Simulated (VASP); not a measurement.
## Te2Mo: input slips in a band-gap run and what they do

Some runs for the gap of Te2Mo get a fault in the input on purpose. Which of them show, and how? The starting structure is a measured crystal structure from the Crystallography Open Database. Cell and atoms stay as given unless a step says otherwise.

Program: VASP 6.6.1. Level of theory: Kohn-Sham DFT with plane waves and PAW; LDA. Results are calculated unless marked as measured.

The database entry behind the starting cell has ideal inner coordinates that were not refined, so it need not match the best structure at ambient conditions.

### 1. Set-up

It takes space group P6_3/mmc (No. 194, hexagonal). Conventional cell: a = 3.519 Å, b = 3.519 Å, c = 13.964 Å, α = 90.00°, β = 90.00°, γ = 120.00°. Te has 3 Mo at 2.68 Å nearest. Mo has 6 Te at 2.68 Å nearest. Farther neighbours and most contacts between anions are not listed.

### 2. Reference bands

Contents of INCAR:

```
SYSTEM = Te2Mo
PREC = Accurate
ENCUT = 350
EDIFF = 1E-06
NELM = 100
ISMEAR = 0
SIGMA = 0.03
LREAL = .FALSE.
ALGO = Normal
GGA = CA
NBANDS = 45
ISPIN = 2
MAGMOM = 0 0 0 0 1 -1
LMAXMIX = 4
LORBIT = 11
LWAVE = .FALSE.
LCHARG = .FALSE.
KPAR = 4
```

Contents of POSCAR:

```
Te2Mo
1.0
    3.5190000000      0.0000000000      0.0000000000
   -1.7595000000      3.0475433959      0.0000000000
    0.0000000000      0.0000000000     13.9640000000
Te Mo
4 2
Direct
    0.6666666667      0.3333333333      0.3750000000
    0.3333333333      0.6666666667      0.8750000000
    0.6666666667      0.3333333333      0.1250000000
    0.3333333333      0.6666666667      0.6250000000
    0.6666666667      0.3333333333      0.7500000000
    0.3333333333      0.6666666667      0.2500000000
```

Contents of KPOINTS:

```
Automatic mesh
0
Gamma
8 8 2
0 0 0
```

Contents of KPOINTS_OPT:

```
Line mode
8
Line-mode
Reciprocal
  0.00000000   0.00000000   0.00000000 GAMMA
  0.50000000   0.00000000   0.00000000 M

  0.50000000   0.00000000   0.00000000 M
  0.33333333   0.33333333   0.00000000 K

  0.33333333   0.33333333   0.00000000 K
  0.00000000   0.00000000   0.00000000 GAMMA

  0.00000000   0.00000000   0.00000000 GAMMA
  0.00000000   0.00000000   0.50000000 A

  0.00000000   0.00000000   0.50000000 A
  0.50000000   0.00000000   0.50000000 L

  0.50000000   0.00000000   0.50000000 L
  0.33333333   0.33333333   0.50000000 H

  0.33333333   0.33333333   0.50000000 H
  0.00000000   0.00000000   0.50000000 A

  0.50000000   0.00000000   0.50000000 L
  0.50000000   0.00000000   0.00000000 M

  0.33333333   0.33333333   0.00000000 K
  0.33333333   0.33333333   0.50000000 H
```

Potentials, in the order of the species: Te and Mo_sv (LDA family, release 64).

Command:

```bash
> mpirun -np 4 vasp_std
```

The program printed:

```text
[banner, memory and clock lines left out]
running    4 mpi-ranks, on    1 nodes
 distrk:  each k-point on    1 cores,    4 groups
 distr:  one band on    1 cores,    1 groups

 POSCAR found type information on POSCAR TeMo
 POSCAR found :  2 types and       6 ions
 LDA part: xc-table for (Slater(with rela. corr.)+CA(PZ))
 , standard interpolation
 POSCAR, INCAR and KPOINTS ok, starting setup
 FFT: planning ... GRIDC
 FFT: planning ... GRID_SOFT
 FFT: planning ... GRID
 WAVECAR not read
 entering main loop
       N       E                     dE             d eps       ncg     rms          rms(c)
DAV:   1     0.303126182070E+03    0.30313E+03   -0.21496E+04  4184   0.757E+02
DAV:   2    -0.270101098714E+02   -0.33014E+03   -0.31518E+03  4266   0.235E+02
DAV:   3    -0.420125098485E+02   -0.15002E+02   -0.14797E+02  4257   0.450E+01
DAV:   4    -0.422683010420E+02   -0.25579E+00   -0.25565E+00  4171   0.596E+00
DAV:   5    -0.422758869544E+02   -0.75859E-02   -0.75858E-02  4280   0.964E-01    0.246E+01
DAV:   6    -0.414934410546E+02    0.78245E+00   -0.39771E+00  3920   0.106E+01    0.988E+00
DAV:   7    -0.414306642474E+02    0.62777E-01   -0.21240E+00  3736   0.785E+00    0.705E+00
DAV:   8    -0.411586692938E+02    0.27199E+00   -0.52805E-01  3896   0.412E+00    0.204E+00
DAV:   9    -0.411718418251E+02   -0.13173E-01   -0.57571E-02  4200   0.838E-01    0.808E-01
DAV:  10    -0.411764348542E+02   -0.45930E-02   -0.24269E-03  4142   0.219E-01    0.520E-01
DAV:  11    -0.411789619437E+02   -0.25271E-02   -0.35606E-03  4288   0.316E-01    0.155E-01
DAV:  12    -0.411792823741E+02   -0.32043E-03   -0.27104E-04  4280   0.661E-02    0.980E-02
DAV:  13    -0.411793134861E+02   -0.31112E-04   -0.34819E-05  4043   0.265E-02    0.546E-02
DAV:  14    -0.411793741852E+02   -0.60699E-04   -0.19308E-05  4400   0.205E-02    0.326E-02
DAV:  15    -0.411793773008E+02   -0.31156E-05   -0.13586E-05  4290   0.188E-02    0.839E-03
DAV:  16    -0.411793775812E+02   -0.28039E-06   -0.13603E-06  2364   0.450E-03
   1 F= -.41179378E+02 E0= -.41179378E+02  d E =-.218838E-45  mag=    -0.0000
 Start KPOINTS_OPT (optional k-point list driver)
k-point batch [1-20\72]
       N       E                     dE             ncg
DAV:   1    -0.124860968010E+04   -0.24313E+05     4216
DAV:   2    -0.790104371783E+04   -0.66524E+04     4250
DAV:   3    -0.819869410731E+04   -0.29765E+03     4165
DAV:   4    -0.820366135880E+04   -0.49673E+01     4172
DAV:   5    -0.820380882612E+04   -0.14747E+00     4179
DAV:   6    -0.820381449386E+04   -0.56677E-02     4250
DAV:   7    -0.820381477272E+04   -0.27886E-03     4215
DAV:   8    -0.820381478737E+04   -0.14651E-04     3373
DAV:   9    -0.820381478819E+04   -0.82152E-06     2615
[...]
k-point batch [61-72\72]
       N       E                     dE             ncg
DAV:   1     0.603942178555E+04   -0.19769E+05     2560
DAV:   2     0.222171124128E+04   -0.38177E+04     2523
DAV:   3     0.204527174012E+04   -0.17644E+03     2487
DAV:   4     0.204241813526E+04   -0.28536E+01     2457
DAV:   5     0.204234095043E+04   -0.77185E-01     2460
DAV:   6     0.204233776946E+04   -0.31810E-02     2489
DAV:   7     0.204233761960E+04   -0.14986E-03     2474
DAV:   8     0.204233761229E+04   -0.73102E-05     1842
DAV:   9     0.204233761193E+04   -0.36541E-06     1441
```

The job ended after 2.5 min (4 MPI ranks of AMD EPYC 7R43, shared host; peak memory 1.2 GiB).

Lines that name or quote the potential files are left out of all logs, and their timing lines are given in words.

From OUTCAR (step 2):

```text
ion  position               nearest neighbor table
   1  0.667  0.333  0.375-   6 2.68   6 2.68   6 2.68   3 3.49
   2  0.333  0.667  0.875-   5 2.68   5 2.68   5 2.68   4 3.49
   3  0.667  0.333  0.125-   6 2.68   6 2.68   6 2.68   1 3.49
   4  0.333  0.667  0.625-   5 2.68   5 2.68   5 2.68   2 3.49
   5  0.667  0.333  0.750-   2 2.68   4 2.68   2 2.68   4 2.68   2 2.68   4 2.68
   6  0.333  0.667  0.250-   1 2.68   3 2.68   1 2.68   3 2.68   1 2.68   3 2.68

  LATTYP: Found a hexagonal cell.
 ALAT       =     3.5190000000
 C/A-ratio  =     3.9681727764

 Subroutine GETGRP returns: Found 24 space group operations
 (whereof 12 operations were pure point group operations)

The static configuration has the point symmetry D_3d.
 The point group associated with its full space group is D_6h.

 Found     20 irreducible k-points:

   k-points           NKPTS =     20   k-points in BZ     NKDIM =     20   number of bands    NBANDS=     45

   dimension x,y,z NGX =    24 NGY =   24 NGZ =   90
   dimension x,y,z NGXF=    48 NGYF=   48 NGZF=  180

   ENCUT  =  350.0 eV  25.72 Ry    5.07 a.u.   5.37  5.37 21.30*2*pi/ulx,y,z

   NELECT =      52.0000    total number of electrons

 k-points in reciprocal lattice and weights: Automatic mesh
   0.00000000  0.00000000  0.00000000       0.008
   0.12500000  0.00000000  0.00000000       0.047
   0.25000000  0.00000000  0.00000000       0.047
   0.37500000  0.00000000  0.00000000       0.047
   0.50000000  0.00000000  0.00000000       0.023
   0.12500000  0.12500000  0.00000000       0.047
   0.25000000  0.12500000  0.00000000       0.094
   0.37500000  0.12500000  0.00000000       0.094
   0.25000000  0.25000000  0.00000000       0.047
[...]
0.25000000  0.25000000  0.50000000       0.047
   0.37500000  0.25000000  0.50000000       0.047

 average (electrostatic) potential at core
       1 -86.9723       2 -86.9723       3 -86.9723       4 -86.9723       5 -73.5103
       6 -73.5103

 E-fermi :   8.3896

 spin component 1
 k-point     1 :       0.0000    0.0000    0.0000
  band No.  band energies     occupation
    ...
     22       6.8101      1.00000
     23       6.8101      1.00000
     24       7.0299      1.00000
     25       7.7381      1.00000
     26       8.0953      1.00000
     27      10.9502      0.00000
     28      10.9502      0.00000
     29      11.0496      0.00000
     30      11.0496      0.00000
     31      11.2599      0.00000
    ...

 k-point     2 :       0.1250    0.0000    0.0000
  band No.  band energies     occupation
    ...
     22       6.5382      1.00000
     23       6.8174      1.00000
     24       7.0611      1.00000
     25       7.8375      1.00000
     26       7.9636      1.00000
     27      10.3525      0.00000
     28      10.3583      0.00000
     29      10.3922      0.00000
     30      10.5174      0.00000
     31      10.7730      0.00000
    ...

 k-point     3 :       0.2500    0.0000    0.0000
  band No.  band energies     occupation
    ...
     22       6.5583      1.00000
     23       6.6177      1.00000
     24       6.9195      1.00000
     25       7.0998      1.00000
     26       7.3029      1.00000
     27       9.2547      0.00000
     28       9.8759      0.00000
     29       9.9439      0.00000
     30       9.9975      0.00000
     31      10.2047      0.00000
    ...

 k-point     4 :       0.3750    0.0000    0.0000
  band No.  band energies     occupation
    ...
     22       6.6353      1.00000
     23       6.6802      1.00000
     24       6.9151      1.00000
     25       7.0814      1.00000
     26       7.2249      1.00000
     27       9.2337      0.00000
     28       9.3617      0.00000
     29       9.5151      0.00000
     30       9.7514      0.00000
     31      10.4490      0.00000
    ...

 k-point     5 :       0.5000    0.0000    0.0000
  band No.  band energies     occupation
    ...
     22       6.3230      1.00000
     23       6.9788      1.00000
     24       7.0372      1.00000
     25       7.3099      1.00000
     26       7.5320      1.00000
     27       9.1795      0.00000
     28       9.2347      0.00000
     29       9.4556      0.00000
     30       9.7106      0.00000
     31      10.7431      0.00000
    ...

 k-point     6 :       0.1250    0.1250    0.0000
  band No.  band energies     occupation
    ...
     22       6.3377      1.00000
     23       6.9619      1.00000
     24       7.0414      1.00000
     25       7.3513      1.00000
     26       7.7455      1.00000
     27       9.3988      0.00000
     28       9.7715      0.00000
     29      10.0054      0.00000
     30      10.0206      0.00000
     31      10.2611      0.00000
    ...

  Total       -0.8037563     -0.8037563      2.9342591     -0.0000000      0.0000000      0.0000000
  in kB       -8.5991589     -8.5991589     31.3927992     -0.0000000      0.0000000      0.0000000
  external PRESSURE =       4.7314938 kB  Pullay stress =       0.0000000 kB

  energy-cutoff  :      350.00
  volume of cell :      149.75
      direct lattice vectors                 reciprocal lattice vectors
     3.519000000  0.000000000  0.000000000     0.284171640  0.164066573  0.000000000
    -1.759500000  3.047543396  0.000000000     0.000000000  0.328133145  0.000000000
     0.000000000  0.000000000 13.964000000     0.000000000  0.000000000  0.071612718

 POSITION                                       TOTAL-FORCE (eV/Angst)
 -----------------------------------------------------------------------------------
      1.75950      1.01585      5.23650        -0.000000      0.000000      0.606516
     -0.00000      2.03170     12.21850        -0.000000     -0.000000      0.606516
      1.75950      1.01585      1.74550        -0.000000      0.000000     -0.606516
     -0.00000      2.03170      8.72750        -0.000000     -0.000000     -0.606516
      1.75950      1.01585     10.47300        -0.000000      0.000000     -0.000000
     -0.00000      2.03170      3.49100         0.000000     -0.000000     -0.000000
 -----------------------------------------------------------------------------------
    total drift:                               -0.000000      0.000000     -0.000000

  FREE ENERGIE OF THE ION-ELECTRON SYSTEM (eV)
  ---------------------------------------------------
  free  energy   TOTEN  =       -41.1793775812 eV

  energy  without entropy=      -41.1793775812  energy(sigma->0) =      -41.17937758

 total charge
# of ion       s       p       d       tot
------------------------------------------
    1        1.390   2.004   0.072   3.466
    2        1.390   2.004   0.072   3.466
    3        1.390   2.004   0.072   3.466
    4        1.390   2.004   0.072   3.466
    5        2.270   6.160   4.063  12.492
    6        2.270   6.160   4.063  12.492
--------------------------------------------------
tot         10.100  20.335   8.414  38.850

 magnetization (x)
# of ion       s       p       d       tot
------------------------------------------
    1        0.000   0.000  -0.000   0.000
    2       -0.000  -0.000   0.000  -0.000
    3        0.000   0.000  -0.000   0.000
    4       -0.000  -0.000   0.000  -0.000
    5        0.000   0.000  -0.000  -0.000
    6       -0.000  -0.000   0.000   0.000
--------------------------------------------------
tot          0.000   0.000   0.000   0.000

[... 1 further part left out ...]
```

The moments of the start collapse, so the state is non-magnetic; other starts or orders were not tried. Spin-orbit coupling is off here; with elements this heavy it can split and shift levels by tenths of an eV.

The reference gap is 0.704 eV.

### 3. Bands with a hybrid's name typed into the meta-GGA tag

A slip made on purpose: a hybrid's name typed into the meta-GGA tag. Against step 2 the input has METAGGA = HSE06 and no GGA (also changed: NELM).

Edit INCAR of step 2 so:

```diff
@@ -4,3 +4,3 @@
 EDIFF = 1E-06
-NELM = 100
+NELM = 60
 ISMEAR = 0
@@ -9,3 +9,2 @@
 ALGO = Normal
-GGA = CA
 NBANDS = 45
@@ -18 +17,2 @@
 KPAR = 4
+METAGGA = HSE06
```

POSCAR is that of step 2.

KPOINTS is that of step 2.

KPOINTS_OPT is that of step 2.

Command:

```bash
> mpirun -np 4 vasp_std
```

The program printed:

```text
[banner, memory and clock lines left out]
running    4 mpi-ranks, on    1 nodes
[...]
|                                                                             |
|     EEEEEEE  RRRRRR   RRRRRR   OOOOOOO  RRRRRR      ###     ###     ###     |
|     E        R     R  R     R  O     O  R     R     ###     ###     ###     |
|     E        R     R  R     R  O     O  R     R     ###     ###     ###     |
|     EEEEE    RRRRRR   RRRRRR   O     O  RRRRRR       #       #       #      |
|     E        R   R    R   R    O     O  R   R                               |
|     E        R    R   R    R   O     O  R    R      ###     ###     ###     |
|     EEEEEEE  R     R  R     R  OOOOOOO  R     R     ###     ###     ###     |
|                                                                             |
|     Error: One of the selected functionals does not exist.                  |
|                                                                             |
|       ---->  I REFUSE TO CONTINUE WITH THIS SICK JOB ... BYE!!! <----       |
|                                                                             |

1
1
1
1
```

The job ended after 3.8 s (4 MPI ranks).

VASP stopped with this message: “Error: One of the selected functionals does not exist”.

### 4. Bands with a k mesh far too coarse and no band path

A slip made on purpose: a k mesh far too coarse and no band path. Against step 2 the input has a 1×1×1 mesh and no band path (also changed: NELM, NBANDS, NCORE and KPAR).

Edit INCAR of step 3 so:

```diff
@@ -9,3 +9,4 @@
 ALGO = Normal
-NBANDS = 45
+GGA = CA
+NBANDS = 35
 ISPIN = 2
@@ -16,3 +17,2 @@
 LCHARG = .FALSE.
-KPAR = 4
-METAGGA = HSE06
+NCORE = 4
```

POSCAR is that of step 3.

Contents of KPOINTS:

```
Automatic mesh
0
Gamma
1 1 1
0 0 0
```

Command:

```bash
> mpirun -np 4 vasp_std
```

The program printed:

```text
[banner, memory and clock lines left out]
running    4 mpi-ranks, on    1 nodes
[...]
LDA part: xc-table for (Slater(with rela. corr.)+CA(PZ))
 , standard interpolation
 POSCAR, INCAR and KPOINTS ok, starting setup
[...]
entering main loop
       N       E                     dE             d eps       ncg     rms          rms(c)
DAV:   1     0.365296994585E+03    0.36530E+03   -0.22599E+04   164   0.960E+02
DAV:   2    -0.118753703320E+02   -0.37717E+03   -0.36189E+03   173   0.303E+02
DAV:   3    -0.283068228942E+02   -0.16431E+02   -0.16095E+02   165   0.563E+01
DAV:   4    -0.287451811728E+02   -0.43836E+00   -0.43548E+00   181   0.880E+00
[...]
DAV:  15    -0.225720614183E+02   -0.12469E-03   -0.17771E-04   152   0.700E-02    0.340E-02
DAV:  16    -0.225720658958E+02   -0.44775E-05   -0.19763E-05   141   0.185E-02    0.320E-02
DAV:  17    -0.225720654018E+02    0.49398E-06   -0.43764E-06   136   0.946E-03
   1 F= -.22572065E+02 E0= -.22572065E+02  d E =-.150695E-15  mag=    -0.0000
```

The job ended after 3.6 s (4 MPI ranks; peak memory 0.39 GiB; 12 s of CPU time).

From OUTCAR (step 4):

```text
  Total       18.7175283     18.7175283      0.1593326     -0.0000000     -0.0000000      0.0000000
  in kB      200.2534814    200.2534814      1.7046540     -0.0000000     -0.0000000      0.0000000
  external PRESSURE =     134.0705389 kB  Pullay stress =       0.0000000 kB

 POSITION                                       TOTAL-FORCE (eV/Angst)
 -----------------------------------------------------------------------------------
      1.75950      1.01585      5.23650        -0.000000      0.000000     -3.853085
     -0.00000      2.03170     12.21850        -0.000000      0.000000     -3.853085
      1.75950      1.01585      1.74550         0.000000     -0.000000      3.853085
     -0.00000      2.03170      8.72750         0.000000     -0.000000      3.853085
      1.75950      1.01585     10.47300        -0.000000     -0.000000     -0.000000
     -0.00000      2.03170      3.49100         0.000000      0.000000     -0.000000
 -----------------------------------------------------------------------------------
    total drift:                               -0.000000      0.000000     -0.000000

  FREE ENERGIE OF THE ION-ELECTRON SYSTEM (eV)
  ---------------------------------------------------
  free  energy   TOTEN  =       -22.5720654018 eV

  energy  without entropy=      -22.5720654018  energy(sigma->0) =      -22.57206540

 magnetization (x)
# of ion       s       p       d       tot
------------------------------------------
    1        0.000   0.000  -0.000   0.000
    2       -0.000  -0.000   0.000  -0.000
    3        0.000   0.000  -0.000   0.000
    4       -0.000  -0.000   0.000  -0.000
    5        0.000  -0.000  -0.000  -0.000
    6       -0.000   0.000   0.000   0.000
--------------------------------------------------
tot          0.000   0.000   0.000   0.000

[... 1 part as in an earlier step ...]

[... 2 further parts left out ...]
[key lines of the parts left out:]
E-fermi :   9.5958
```

With a k mesh far too coarse and no band path the gap is 1.920 eV, +1.216 eV from the reference, read on the mesh alone.

(Part 1 of 2 ends here.)

[Lines on the potential files, build, host, timing and source positions are cut from VASP's logs without a mark.]

[Logs are printed without paths, hosts, clocks, repeated set-up lines and the standing remarks that a program may print on its own settings, such as how far it seeks lower states.]

[Hosts, paths, dates, database ids (printed as entryN), source tags and the programs' standing remarks are cut or masked in the printed files.]
